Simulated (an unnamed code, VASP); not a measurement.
**LiTaF6: VASP beside the unnamed code**

Aim: how closely do two programs agree when they are given the same cell, functional and k mesh? The cell is taken from a series of runs on this material, whose earlier steps may have relaxed, scaled, displaced or heated it; both programs get it as it stands.

Program: the unnamed code. Level of theory: plane waves, with VASP 6.6.1 beside it; G0W0 gap at r2SCAN. Results are calculated unless marked as measured.

**1. The starting structure**

Symmetry: R-3, No. 148, trigonal system. Conventional cell: a = 5.169 Å, b = 5.169 Å, c = 13.578 Å, α = 90.00°, β = 90.00°, γ = 120.00°. Nearest to Li lie 6 F at 1.99 Å. Nearest to Ta lie 6 F at 1.91 Å. F has 1 Ta at 1.91 Å and 1 Li at 1.99 Å nearest. Farther neighbours and most contacts between anions are not listed.

**2. VASP: G0W0 gap, r2SCAN**

Quasiparticle shifts depend on high empty states and on the cores, so they are the hardest test of two PAW sets.

Lines of VASP's logs that name or quote its potential files are left out.

The run reads the wave functions of an earlier VASP run, which isn't shown here.

Contents of INCAR:

```
SYSTEM = LiTaF6
PREC = Accurate
ENCUT = 520
ISMEAR = 0
SIGMA = 0.01
LREAL = .FALSE.
METAGGA = R2SCAN
LASPH = .TRUE.
NBANDS = 139
ALGO = EVGW0
NELMGW = 1
ENCUTGW = 60
NOMEGA = 64
PRECFOCK = Fast
NBANDSGW = 37
LWAVE = .FALSE.
LCHARG = .FALSE.
```

Contents of POSCAR:

```
LiTaF6
1.0
    2.5846681548      1.4922588549      4.5260013833
   -2.5846681548      1.4922588549      4.5260013833
    0.0000000000     -2.9845177099      4.5260013833
Li Ta F
1 1 6
Direct
    0.5000000000      0.5000000000      0.5000000000
    0.0000000000      0.0000000000      0.0000000000
    0.6496709700      0.2453906500      0.8609738100
    0.2453906500      0.8609738100      0.6496709700
    0.8609738100      0.6496709700      0.2453906500
    0.3503290300      0.7546093500      0.1390261900
    0.7546093500      0.1390261900      0.3503290300
    0.1390261900      0.3503290300      0.7546093500
```

Contents of KPOINTS:

```
Automatic mesh
0
Gamma
2 2 2
0 0 0
```

The projector-augmented-wave data sets are Li_sv_GW, Ta_sv_GW and F_GW (PBE family, release 64).

Started as:

```bash
$ export OMP_NUM_THREADS=3
$ mpirun -np 1 vasp_std
```

Numbers of over 12 decimals in the logs are rounded to 6 here.

The log of the run:

```text
[banner, memory and clock lines left out]
running    1 mpi-ranks, on    1 nodes
 distrk:  each k-point on    1 cores,    1 groups
 distr:  one band on    1 cores,    1 groups
 Offloading initialized ...    1 GPUs detected
 POSCAR found type information on POSCAR LiTaF
 POSCAR found :  3 types and       8 ions
|                                                                             |
|               ----> ADVICE to this user running VASP <----                  |
|                                                                             |
|     You enforced a specific xc type in the INCAR file but a different       |
|     [... a line on the potential file left out ...]
|     I HOPE YOU KNOW WHAT YOU ARE DOING!                                     |
|                                                                             |

|                                                                             |
|           W    W    AA    RRRRR   N    N  II  N    N   GGGG   !!!           |
|           W    W   A  A   R    R  NN   N  II  NN   N  G    G  !!!           |
|           W    W  A    A  R    R  N N  N  II  N N  N  G       !!!           |
|           W WW W  AAAAAA  RRRRR   N  N N  II  N  N N  G  GGG   !            |
|           WW  WW  A    A  R   R   N   NN  II  N   NN  G    G                |
|           W    W  A    A  R    R  N    N  II  N    N   GGGG   !!!           |
|                                                                             |
|     The default for ENCUTGWSOFT is different in this version of VASP.       |
|     please manually set ENCUTGWSOFT =60 in the INCAR file.                  |
|                                                                             |

 LDA part: xc-table for (None), standard interpolation
 found WAVECAR, reading the header
 POSCAR, INCAR and KPOINTS ok, starting setup
 FFT: planning ... GRIDC
 FFT: planning ... GRID_SOFT
 FFT: planning ... GRID
 reading WAVECAR
 the WAVECAR file was read successfully
 initial charge from wavefunction

 The Fermi energy was updated, please check that it is located mid-gap
 values below the HOMO (VB) or above the LUMO (CB) will cause erroneous energies
 E-fermi :   0.7128

 calculate exact exchange contribution
 the WAVEDER file was read successfully
energies w=
    0.000    0.000    1.739    0.000    3.475    0.000    5.202    0.000
    6.919    0.000    8.622    0.000   10.309    0.000   11.976    0.000
   13.624    0.000   15.250    0.000   16.854    0.000   18.436    0.000
   19.997    0.000   21.537    0.000   23.058    0.000   24.562    0.000
   26.049    0.000   27.522    0.000   28.984    0.000   30.437    0.000
   31.882    0.000   33.325    0.000   34.766    0.000   36.210    0.000
   37.660    0.000   39.119    0.000   40.591    0.000   42.080    0.000
   43.590    0.000   45.125    0.000   46.691    0.000   48.293    0.000
   49.936    0.000   51.628    0.000   53.374    0.000   55.183    0.000
   57.063    0.000   59.025    0.000   61.079    0.000   63.238    0.000
   65.516    0.000   67.931    0.000   70.501    0.000   73.250    0.000
   76.204    0.000   79.394    0.000   82.859    0.000   86.643    0.000
   90.803    0.000   95.406    0.000  100.536    0.000  106.299    0.000
  112.830    0.000  120.303    0.000  128.945    0.000  139.064    0.000
  151.080    0.000  165.583    0.000  183.436    0.000  205.941    0.000
  235.168    0.000  274.612    0.000  330.686    0.000  416.553    0.000
 responsefunction array rank=     119
 LDA part: xc-table for (None), standard interpolation

 allocating  64 responsefunctions rank=   119
 shmem allocating  64 responsefunctions rank=   119
 response function shared by NCSHMEM nodes    1
 Doing            64  frequencies on each core in blocks of            64
NQ=   1    0.0000    0.0000    0.0000,
|.........|.........|.........|.........|.........|.........|.........|.........
 performed         92000 updates of chi_q(r,r)
 total number of BLAS operations         10.44 Gflops
NQ=   2    0.5000    0.0000    0.0000,
|.........|.........|.........|.........|.........|.........|.........|.........
 performed        225000 updates of chi_q(r,r)
 total number of BLAS operations         23.82 Gflops
NQ=   3    0.5000    0.5000    0.0000,
|.........|.........|.........|.........|.........|.........|.........|.........
 performed        358000 updates of chi_q(r,r)
 total number of BLAS operations         37.20 Gflops
NQ=   4    0.5000    0.5000    0.5000,
|.........|.........|.........|.........|.........|.........|.........|.........
 performed        450000 updates of chi_q(r,r)
 total number of BLAS operations         45.80 Gflops
 resolving degeneracies of screened two electron integrals

 calculate QP shifts <psi_nk| G(iteration)W_0 |psi_nk>: iteration 1
 entering main loop
```

Parts of OUTCAR (step 2):

```text
ion  position               nearest neighbor table
   1  0.500  0.500  0.500-
   2  0.000  0.000  0.000-   5 1.91   8 1.91   6 1.91   3 1.91   7 1.91   4 1.91
   3  0.650  0.245  0.861-   2 1.91
   4  0.245  0.861  0.650-   2 1.91
   5  0.861  0.650  0.245-   2 1.91
   6  0.350  0.755  0.139-   2 1.91
   7  0.755  0.139  0.350-   2 1.91
   8  0.139  0.350  0.755-   2 1.91

  LATTYP: Found a trigonal (rhomboedric) cell.
 ALAT       =     5.4214421035
 COS(alpha) =     0.5454204115

 Subroutine GETGRP returns: Found  6 space group operations
 (whereof  6 operations were pure point group operations)

The static configuration has the point symmetry S_6 .

 Found      4 irreducible k-points:

   k-points           NKPTS =      4   k-points in BZ     NKDIM =      8   number of bands    NBANDS=    139

   dimension x,y,z NGX =    40 NGY =   40 NGZ =   40
   dimension x,y,z NGXF=    80 NGYF=   80 NGZF=   80

   ENCUT  =  520.0 eV  38.22 Ry    6.18 a.u.  10.08 10.08 10.08*2*pi/ulx,y,z

   NELECT =      58.0000    total number of electrons

  energy-cutoff  :      520.00
  volume of cell :      104.74
      direct lattice vectors                 reciprocal lattice vectors
     2.584668155  1.492258855  4.526001383     0.193448431  0.111687504  0.073648527
    -2.584668155  1.492258855  4.526001383    -0.193448431  0.111687504  0.073648527
     0.000000000 -2.984517710  4.526001383     0.000000000 -0.223375008  0.073648527

 k-points in reciprocal lattice and weights: Automatic mesh
   0.00000000  0.00000000  0.00000000       0.125
   0.50000000  0.00000000  0.00000000       0.375
   0.50000000  0.50000000  0.00000000       0.375
   0.50000000  0.50000000  0.50000000       0.125

 E-fermi :   0.7128

 QP shifts <psi_nk| G(iteration)W_0 |psi_nk>: iteration 1
 for sc-GW calculations column KS-energies equals QP-energies in previous step
 and V_xc(KS)=  KS-energies - (<T + V_ion + V_H > + <T+V_H+V_ion>^1  + <V_x>^1)
 k-point   1 :       0.0000    0.0000    0.0000
  band No.  KS-energies  QP-energies   sigma(KS)   V_xc(KS)     V^pw_x(r,r')   Z            occupation Imag(sigma)
    ...
     26      -3.0589      -4.8158     -25.7707     -23.5588     -30.5344       0.7943       2.0000       0.2763
     27      -3.0533      -4.8025     -25.7995     -23.6036     -30.5415       0.7966       2.0000       0.2736
     28      -2.7962      -4.5773     -25.8110     -23.5711     -30.6442       0.7952       2.0000       0.2786
     29      -2.7962      -4.5773     -25.8110     -23.5711     -30.6442       0.7952       2.0000       0.2786
     30       4.2931       6.8841     -13.9361     -17.0166     -10.8672       0.8411       0.0000      -0.1670
     31       4.3054       6.8929     -14.0817     -17.1737     -11.0533       0.8368       0.0000      -0.1663
     32       4.3054       6.8929     -14.0817     -17.1737     -11.0533       0.8368       0.0000      -0.1663
     33       6.7933       7.9377      -7.4570      -8.7535      -4.4976       0.8827       0.0000      -0.1314
    ...

 k-point   2 :       0.5000    0.0000    0.0000
  band No.  KS-energies  QP-energies   sigma(KS)   V_xc(KS)     V^pw_x(r,r')   Z            occupation Imag(sigma)
    ...
     26      -3.0700      -4.8635     -25.5487     -23.2766     -30.3587       0.7894       2.0000       0.2880
     27      -3.0560      -4.8618     -25.4754     -23.1965     -30.2872       0.7924       2.0000       0.2840
     28      -2.9727      -4.7743     -25.6285     -23.3570     -30.4646       0.7931       2.0000       0.2828
     29      -2.8653      -4.6540     -25.7257     -23.4746     -30.5559       0.7946       2.0000       0.2799
     30       4.2218       6.7966     -13.8489     -16.9024     -10.8010       0.8432       0.0000      -0.1651
     31       4.2658       6.8410     -14.0054     -17.0618     -11.0017       0.8426       0.0000      -0.1639
     32       4.3426       6.9276     -14.3224     -17.4153     -11.3711       0.8358       0.0000      -0.1637
     33       8.4115      10.5242     -11.3796     -13.8279      -8.3700       0.8629       0.0000      -0.1528
    ...

 k-point   3 :       0.5000    0.5000    0.0000
  band No.  KS-energies  QP-energies   sigma(KS)   V_xc(KS)     V^pw_x(r,r')   Z            occupation Imag(sigma)
    ...
     26      -3.1115      -4.9026     -25.5490     -23.2797     -30.3517       0.7893       2.0000       0.2836
     27      -3.1115      -4.9026     -25.5490     -23.2797     -30.3517       0.7893       2.0000       0.2836
     28      -3.0903      -4.9017     -25.4619     -23.1680     -30.2899       0.7896       2.0000       0.2857
     29      -2.8256      -4.6074     -25.7839     -23.5427     -30.6143       0.7950       2.0000       0.2789
     30       4.2872       6.8649     -14.2120     -17.2820     -11.2591       0.8397       0.0000      -0.1625
     31       4.2994       6.8905     -14.0224     -17.1120     -10.9734       0.8387       0.0000      -0.1669
     32       4.3834       6.9679     -14.5284     -17.6301     -11.6336       0.8332       0.0000      -0.1625
     33       8.5961      11.1869     -13.6678     -16.7183     -10.5628       0.8493       0.0000      -0.1649
    ...

 k-point   4 :       0.5000    0.5000    0.5000
  band No.  KS-energies  QP-energies   sigma(KS)   V_xc(KS)     V^pw_x(r,r')   Z            occupation Imag(sigma)
    ...
     26      -3.0756      -4.8428     -25.6889     -23.4542     -30.4701       0.7908       2.0000       0.2809
     27      -3.0756      -4.8428     -25.6889     -23.4542     -30.4701       0.7908       2.0000       0.2809
     28      -2.9627      -4.7606     -25.5932     -23.3276     -30.4115       0.7936       2.0000       0.2820
     29      -2.9627      -4.7606     -25.5932     -23.3276     -30.4115       0.7936       2.0000       0.2820
     30       4.3205       6.8893     -14.0013     -17.0645     -10.9779       0.8386       0.0000      -0.1654
     31       4.3752       6.9752     -14.3637     -17.4810     -11.3933       0.8340       0.0000      -0.1659
     32       4.3752       6.9752     -14.3637     -17.4810     -11.3933       0.8340       0.0000      -0.1659
     33       8.7561      10.1624      -8.4736     -10.0820      -5.5363       0.8743       0.0000      -0.1426
    ...
```

**A fault in the set-up: too few frequencies**

One setting of VASP's run of step 2 needs a second look, although the log doesn't warn of it: the frequency grid. NOMEGA = 64 has to cover frequencies up to 417 eV, and near 10 eV its points are 1.69 eV apart. A coarse grid also brings a wide broadening, because the default CSHIFT goes as OMEGAMAX/NOMEGA, and that shifts the quasiparticle levels.

The rerun takes more frequencies, sets the end of the grid's dense part (OMEGAMAX), and fixes CSHIFT so that grid and broadening can be tested one at a time. After a fresh ground state and empty bands, the GW step runs with these changes:

```diff
-NOMEGA = 64
+NOMEGA = 1536
+KPAR = 4
+MAXMEM = 1400
+OMEGAMAX = 30
+CSHIFT = 0.2
```

MAXMEM only caps each rank's memory and KPAR shares the k points among the ranks. Started by `mpirun -np 4 vasp_std`, it gives these band edges in OUTCAR:

```text
 k-point   1 :       0.0000    0.0000    0.0000
  band No.  KS-energies  QP-energies   sigma(KS)   V_xc(KS)     V^pw_x(r,r')   Z            occupation Imag(sigma)
    ...
     29      -2.7962      -4.5398     -25.7697     -23.5711     -30.6442       0.7931       2.0000       0.0469
    ...
 k-point   2 :       0.5000    0.0000    0.0000
  band No.  KS-energies  QP-energies   sigma(KS)   V_xc(KS)     V^pw_x(r,r')   Z            occupation Imag(sigma)
    ...
     30       4.2218       6.7867     -13.8701     -16.9024     -10.8010       0.8459       0.0000      -0.0269
```

The series that tests it:

| run | NOMEGA | OMEGAMAX (eV) | CSHIFT (eV) | spacing near 10 eV (eV) | gap (eV) |
| --- | --- | --- | --- | --- | --- |
| first run | 64 | default | default | 1.69 | 11.374 |
| the same again | 64 | default | default | 1.69 | 11.374 |
| test | 768 | 30 | 0.4 | 0.08 | 11.324 |
| test | 768 | 30 | 0.2 | 0.08 | 11.314 |
| rerun | 1536 | 30 | 0.2 | 0.04 | 11.326 |

Doubling the grid from 768 to 1536 points moves the gap by 13 meV. Halving the broadening from 0.4 to 0.2 eV moves it by 10 meV. The rerun is thus converged in the frequency integration to about 0.02 eV. Differences are taken before rounding. The first run was on 1 × NVIDIA H100 80GB HBM3 (shared with other runs) with 1 MPI rank × 3 threads of AMD EPYC 7R13 (Zen 3), shared host. The new runs used another build of VASP 6.6.1, on 4 MPI ranks of AMD EPYC (Zen 4) in a virtual machine, shared host.

The quasiparticle gap on this mesh is 11.33 eV, not 11.37 eV: the first grid put it 0.05 eV too high. The smallest direct gap goes from 11.45 to 11.40 eV. Any other number that rests on VASP's first quasiparticle levels is still that of the coarse grid. Convergence in the bands, the response cutoff and the k mesh is a separate matter, which this test doesn't settle.

(Part 1 of 2 ends here.)

[Lines on the potential files, build, host, timing and source positions are cut from VASP's logs without a mark.]

[Logs are printed without paths, hosts, clocks, repeated set-up lines and the standing remarks that a program may print on its own settings, such as how far it seeks lower states.]

[Hosts, paths, dates, database ids (printed as entryN), source tags and the programs' standing remarks are cut or masked in the printed files.]
